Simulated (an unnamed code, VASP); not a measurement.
# SiTe2: VASP beside the unnamed code, part 2 of 2

Wanted: the spread between two codes on one cell, functional and k mesh. The cell is taken from a series of runs on this material, whose earlier steps may have relaxed, scaled, displaced or heated it; both programs get it as it stands.

VASP 6.6.1 and the unnamed code.

So far: Set-up; VASP: zone-centre phonons, PBE.

**3. The unnamed code: zone-centre phonons, PBE**

Level of this step: the unnamed code beside VASP: Kohn-Sham DFT, plane waves, PBE (unnamed code).

The unnamed code runs on its PAW soft_1 files.

The same cell, functional, mesh and smearing now go to the unnamed code, which takes its cutoff from its data sets.

input.yaml reads:

```yaml
crystal:
  lattice:
    - [3.57804124, 0.0, 0.0]
    - [-1.78902062, 3.222621594, 0.0]
    - [0.0, 0.0, 31.0]
  atoms:
    - { symbol: Si, position: [0.3382794928, 0.6765589855, 0.3225806452] }
    - { symbol: Te, position: [0.6641935869, 0.3283871738, 0.3834359424] }
    - { symbol: Te, position: [0.6641935869, 0.3283871738, 0.261725348] }
  periodic: [true, true, false]
kpoints:
  mp_grid: { grid: [15, 15, 1] }
hamiltonian:
  xc: pbe
  pseudopotentials: { kind: paw, paw: { folder: soft_1 } }
scf:
  occupations: { method: methfessel_paxton, width: 0.2 }
output:
  eigenvalues: true
phonons:
  method: dfpt
```

Started as:

```bash
$ dft run input.yaml --threads 4 --pin off --max-ram 16384MiB --backend cpu --events-out ev --progress --plain --runs-dir out
```

Numbers of over 12 decimals in the logs are rounded to 6 here.

The program printed:

```text
Warning: crystal.symmetry: narrowed to the stabiliser of the run's FFT grids — unitary ops 4 → 2. A phonons.method: dfpt run fills in the rows of the dynamical matrix that it does not solve by its symmetry operations, which is exact only for operations that map its FFT grids onto themselves: filled in by any other, the frequencies could depend on the order in which like atoms are typed, or, by more than the grids' own error, on where the crystal sits among the grids' points. Excluded: 2 operations. The run can therefore solve more perturbations, solve them on more k-points, or both, and cost more. [rest of the remark cut]
Engine: dft, aarch64-unknown-linux-gnu
Pseudopotentials: kind: paw
Pseudopotential: Si, paw, valence charge 4, recommended cutoff 420 eV (normal), soft_1/Si.paw
Pseudopotential: Te, paw, valence charge 16, recommended cutoff 420 eV (normal), soft_1/Te.paw
Functional definition: PBE
  parameter kappa = 0.804
  parameter beta = 0.066725
  exchange = pbe_x(kappa = kappa, mu = beta*pi^2/3)
  correlation = pbe_c(beta = beta)
Crystal: 3 atoms, lattice volume = 357.451 Å³
Basis set: ecut = 420 eV, 6933 PW (Γ), exchange–correlation on 60×60×432 points (8 copies of the dense FFT grid, shifted against one another)
Bands: 22, of which v1, the nominal top of the filled ones, is band 18 counted from 1 (17 counted from 0)
Symmetry: 4 space group operations
k-points: 64 of 225 (irreducible under 2 space group operations, time reversal used)
Non-local potential: Si, projectors of the file, l = 0: 2, l = 1: 2, l = 2: 1
Non-local potential: Te, projectors of the file, l = 0: 2, l = 1: 2, l = 2: 2, l = 3: 1
PAW form: soft (Blöchl's): semilocal exchange-correlation on the pseudo side does not see the compensation charge
PAW one-centre angular grid: Si, 110 points (default); XC on 64 Gauss nodes
PAW one-centre angular grid: Te, 590 points (default); XC on 64 Gauss nodes
Initial density: superposition of atomic densities (neutral atoms: chi_scale 0, normalization atom)
Initial wavefunctions: pseudopotential atomic-orbital guess
Functional: x = pbe(κ = 0.804, μ = 0.219515), c = pbe(β = 0.066725)
iter 1 solved again at ethr=1.31e-3 eV; its pass at ethr=3.10e-3 eV (dr2=4.71e-1 eV) is discarded
SCF iter   1: F=—  HF=-14595.090617 eV  |F-HF|=—  |Δ(HF+E_count)|=         —  Δρ=8.25e-3  dr2=4.89e-1  ethr=1.31e-3  ⟨swp⟩=1.5  Hψ=13100  notcnv=0
preconditioner: auto → LDOS  [metal: Δε(μ)=0.021 eV  Ē_g=7.822 eV  σ=0.200 eV  W_gap=0.09  n_scr=18 (ndim 8)  ℏωp=7.9 eV  f_vac=0.733  D(μ)=1.89/eV (n_scr^D=8)  β→1.0]
SCF iter   2: F=—  HF=-14595.020779 eV  |F-HF|=—  |Δ(HF+E_count)|=   6.98e-2  S|Δr|=    0.00e0  Δρ=2.46e-3  dr2=6.51e-2  ethr=1.31e-3  ⟨swp⟩=3.5  Hψ=2846  notcnv=0  defer=2
SCF iter   3: F=—  HF=-14595.016484 eV  |F-HF|=—  |Δ(HF+E_count)|=   4.30e-3  S|Δr|=    0.00e0  Δρ=1.17e-3  dr2=1.34e-2  ethr=1.81e-4  ⟨swp⟩=3.5  Hψ=3606  notcnv=0  defer=8
SCF iter   4: F=—  HF=-14595.013902 eV  |F-HF|=—  |Δ(HF+E_count)|=   2.58e-3  S|Δr|=    0.00e0  Δρ=2.31e-4  dr2=7.46e-4  ethr=3.73e-5  ⟨swp⟩=3.4  Hψ=2972  notcnv=0  defer=8
SCF iter   5: F=—  HF=-14595.013782 eV  |F-HF|=—  |Δ(HF+E_count)|=   1.20e-4  S|Δr|=    0.00e0  Δρ=4.56e-5  dr2=2.16e-5  ethr=2.07e-6  ⟨swp⟩=3.6  Hψ=2741  notcnv=0  defer=8
SCF iter   6: F=—  HF=-14595.013779 eV  |F-HF|=—  |Δ(HF+E_count)|=   2.61e-6  S|Δr|=    0.00e0  Δρ=9.39e-6  dr2=4.49e-7  ethr=6.00e-8  ⟨swp⟩=3.4  Hψ=3126  notcnv=0  defer=8
SCF iter   7: F=—  HF=-14595.013775 eV  |F-HF|=—  |Δ(HF+E_count)|=   4.01e-6  S|Δr|=    0.00e0  Δρ=2.36e-6  dr2=2.65e-8  ethr=1.25e-9  ⟨swp⟩=3.4  Hψ=3167  notcnv=0  defer=8
SCF iter   8: F=—  HF=-14595.013775 eV  |F-HF|=—  |Δ(HF+E_count)|=   4.13e-8  S|Δr|=    0.00e0  Δρ=6.20e-7  dr2=1.19e-9  ethr=7.36e-11  ⟨swp⟩=3.0  Hψ=3015  notcnv=0  defer=8
SCF iter   9: F=—  HF=-14595.013775 eV  |F-HF|=—  |Δ(HF+E_count)|=   4.29e-9  S|Δr|=    0.00e0  Δρ=2.56e-7  dr2=2.51e-10  ethr=3.30e-12  ⟨swp⟩=3.3  Hψ=3207  notcnv=0  defer=8
SCF iter  10: F=-14595.013775 eV  HF=-14595.013775 eV  |F-HF|=1.67e-10  |Δ(HF+E_count)|=  9.95e-10  S|Δr|=    0.00e0  Δρ=4.33e-8  dr2=7.13e-12  ethr=1.00e-12  ⟨swp⟩=15.2  Hψ=13776  notcnv=0
SCF 1 converged in 10 iterations: F = -14595.013775 eV  dr2 = 7.13e-12
  greatest PAW one-centre occupation: 0.998 electrons in one spin orbital (limit 2), on the Te atom at site 1 (counted from 0), in its partial waves of l = 2
DFPT response loops at Γ: preconditioner auto → none (partly filled bands, converged f_vac=0.737); β = 0.50; Broyden in place of MSR1
SCF converged after 10 iterations
Stability not checked: this state was not tested for a lower state beside it, because cold or Methfessel-Paxton smearing, or corrected tetrahedra, fill the levels in a way that the test cannot read (fill_not_monotonic; see scf.lower_state_search)
Free energy (F): -14595.013775 eV
Harris-Foulkes:  -14595.013775 eV  (|F-HF|=1.67e-10)
Internal energy: -14595.018217 eV  (E = F + TS)
E sigma→0 (E₀):  -14595.014886 eV
Entropy (-TS):   0.004442 eV (1.481 meV/atom)
Fermi energy:    -5.018557 eV
--- Per-component energies (eV) ---
  E_band       = -993.310677
  E_kinetic    = 381.597975
  E_local      = -60491.098859  (includes V_loc(G=0)·N_el)
  E_nonlocal   = 152.206303
  E_hartree    = 30001.364419
  E_xc         = -300.266206
  E_vxc        = -249.937977  (∫ρ·V_xc dr)
  E_paw        = -9850.924825  (= ΣΔE_a)
  E_vpaw       = -788.806856  (= ΣTr[D̂ρ^β])
  E_aug_tail   = 0.000218  (compensation charges beyond the density's cutoff)
  E_ewald      = 25512.102758
  E_smearing   = 0.004442  (= −TS)
  E_closure    = 0.000000  (closes the sum)
  Σ components = -14595.013775   (vs F -14595.013775, Δ=0.00e0)
--- Band table (eV; the first three rows and the last of 64) ---
  k-point 0: bands = [... 14 lower, -4.9278, -4.4370, -3.8561, -3.6915, -3.3147, -1.7048 (-1.7048°), -1.5476, -0.9725]
  k-point 1: bands = [... 14 lower, -5.6246, -4.5799, -4.1766, -3.4797, -3.4032, -1.8199 (-1.8199°), -1.4073, -0.7901]
  k-point 2: bands = [... 14 lower, -6.7510, -5.1832, -4.9181, -3.6349, -3.2739, -2.0812, -1.1039, -0.5166]
  k-point 63: bands = [... 14 lower, -8.7845, -8.4012, -6.6902, -5.7342, -4.8541, -2.7079, -0.9807, -0.9526]
  ° read free of the cell's end (the report's vacuum.weakly_bound_levels)
--- Phonons (Γ-DFPT): 9 representative perturbations + reference, on 64 of 225 k-points (Σ response iterations 34) ---
  ASR residual: 8.589e-5 → 0.000e0 eV/Å²; symmetrization residual: 8.382e-6 eV/Å²
  The last average, over the group as it would stand without the narrowing to the FFT grids, took up to 1.742e-6 eV/Å² of the zone centre's force constants
  ASR residual per site (eV/Å²): 4.55e-5 8.59e-5 8.50e-5
  Γ frequencies (cm⁻¹): 0.00 0.00 0.00 40.47 44.39 114.46 131.48 147.56 153.87
  non-analytic LO–TO correction: not included (Born effective charges unavailable; polar crystals: no LO–TO splitting at Γ)
```

Elapsed: 2 min, on 4 threads of Arm Neoverse V2, shared host; peak memory 1.9 GiB.

**4. Comparison**

Known differences besides the potentials themselves: the unnamed code cuts the interaction across the vacuum, VASP repeats the sheet with a dipole correction (LDIPOL); the data sets hold 36 valence electrons in the unnamed code (on its PAW soft_1 files) and 16 in VASP; the cutoff is 420 eV in the unnamed code and 500 eV in VASP. Total energies have different zeros and are not compared.

Compared:

| quantity | unnamed code | VASP | difference |
| --- | --- | --- | --- |
| frequency 1 of the sorted lists (cm⁻¹) | 0.0 | -172.7 | +172.7 |

That frequency is where the two lists differ most. Here are all the zone-centre modes by rising frequency (cm⁻¹; imaginary ones negative). Three are rigid translations and should lie at zero:

| program | modes |
| --- | --- |
| unnamed code | 0.0, 0.0, 0.0, 40.5, 44.4, 114.5, 131.5, 147.6, 153.9 |
| VASP | -172.7, 0.0, 0.0, 40.1, 44.6, 114.4, 148.2, 148.4, 154.9 |

Not compared: the zone-centre modes one by one (VASP has an acoustic mode far from zero). Where the cell holds vacuum, a pressure given here is an average over it and none of the material.

**5. What came out**

- difference in frequency 1 of the sorted lists (zone-centre phonons, PBE): 173 cm⁻¹

**Reading.** The difference in frequency 1 of the sorted lists is 173 cm⁻¹ (zone-centre phonons, PBE). The data sets hold unlike numbers of valence electrons (36 in the unnamed code and 16 in VASP), so part of the differences may come from the potentials. What causes the difference of the zone-centre phonons, PBE pair stays open here. Such differences can come from data sets, numerical settings and the points named under the comparisons, not from the functional's error against experiment.

**A fault in the set-up: the dipole correction in a response run**

The run discussed here is shown in an earlier part, not in this one.

The input of VASP's phonon run of SiTe2 at PBE combines linear response (IBRION = 8) with the dipole correction (LDIPOL). VASP doesn't warn of that, but in this version the combination can spoil the modes that move atoms along the normal. The modes show it: a free slab can be moved in any direction at no cost, so three of them must be zero, yet only two lie within 10 cm⁻¹ of zero.

The rerun leaves the dipole correction out. Changes to INCAR:

```diff
-LDIPOL = .TRUE.
-IDIPOL = 3
-DIPOL = 0.5 0.5 0.323
-LVHAR = .TRUE.
-KPAR = 2
+KPAR = 8
```

KPAR shares the k points among the ranks. The runs of the test:

| run | LDIPOL |
| --- | --- |
| first run | on |
| rerun | off |
| finite displacements | on |

The modes in cm⁻¹, with imaginary ones negative and each column sorted, so that a row need not be the same vibration throughout:

| no. | first run | rerun | finite displacements | unnamed code, unchanged |
| --- | --- | --- | --- | --- |
| 1 | -172.7 | -0.1 | -0.1 | 0.0 |
| 2 | 0.0 | -0.1 | 0.0 | 0.0 |
| 3 | 0.0 | 0.0 | 0.0 | 0.0 |
| 4 | 40.1 | 40.1 | 40.6 | 40.5 |
| 5 | 44.6 | 44.5 | 44.5 | 44.4 |
| 6 | 114.4 | 114.4 | 114.4 | 114.5 |
| 7 | 148.2 | 133.8 | 134.0 | 131.5 |
| 8 | 148.4 | 148.4 | 148.3 | 147.6 |
| 9 | 154.9 | 154.9 | 154.9 | 153.9 |

Finite displacements (IBRION = 6) are an independent check, and do work with the dipole correction. Row by row, the rerun and that check differ by at most 0.5 cm⁻¹. The first run was on 2 MPI ranks of Intel Xeon Platinum 8488C (Sapphire Rapids), shared host. The new runs used another build of VASP 6.6.1, on 8 MPI ranks of AMD EPYC (Zen 3) in a virtual machine, shared host.

Row by row, the first run and the rerun differ most at no. 1 (-172.7 against -0.1 cm⁻¹) and no. 7 (148.2 against 133.8 cm⁻¹). Row by row, the rerun and the unnamed code differ by at most 2.4 cm⁻¹. The new values replace the first ones. The other numbers above are still those of the first settings.

[Lines on the potential files, build, host, timing and source positions are cut from VASP's logs without a mark.]

[Logs are printed without paths, hosts, clocks, repeated set-up lines and the standing remarks that a program may print on its own settings, such as how far it seeks lower states.]

[Hosts, paths, dates, database ids (printed as entryN), source tags and the programs' standing remarks are cut or masked in the printed files.]

[VASP runs that did not converge can be left out without a line of their own.]
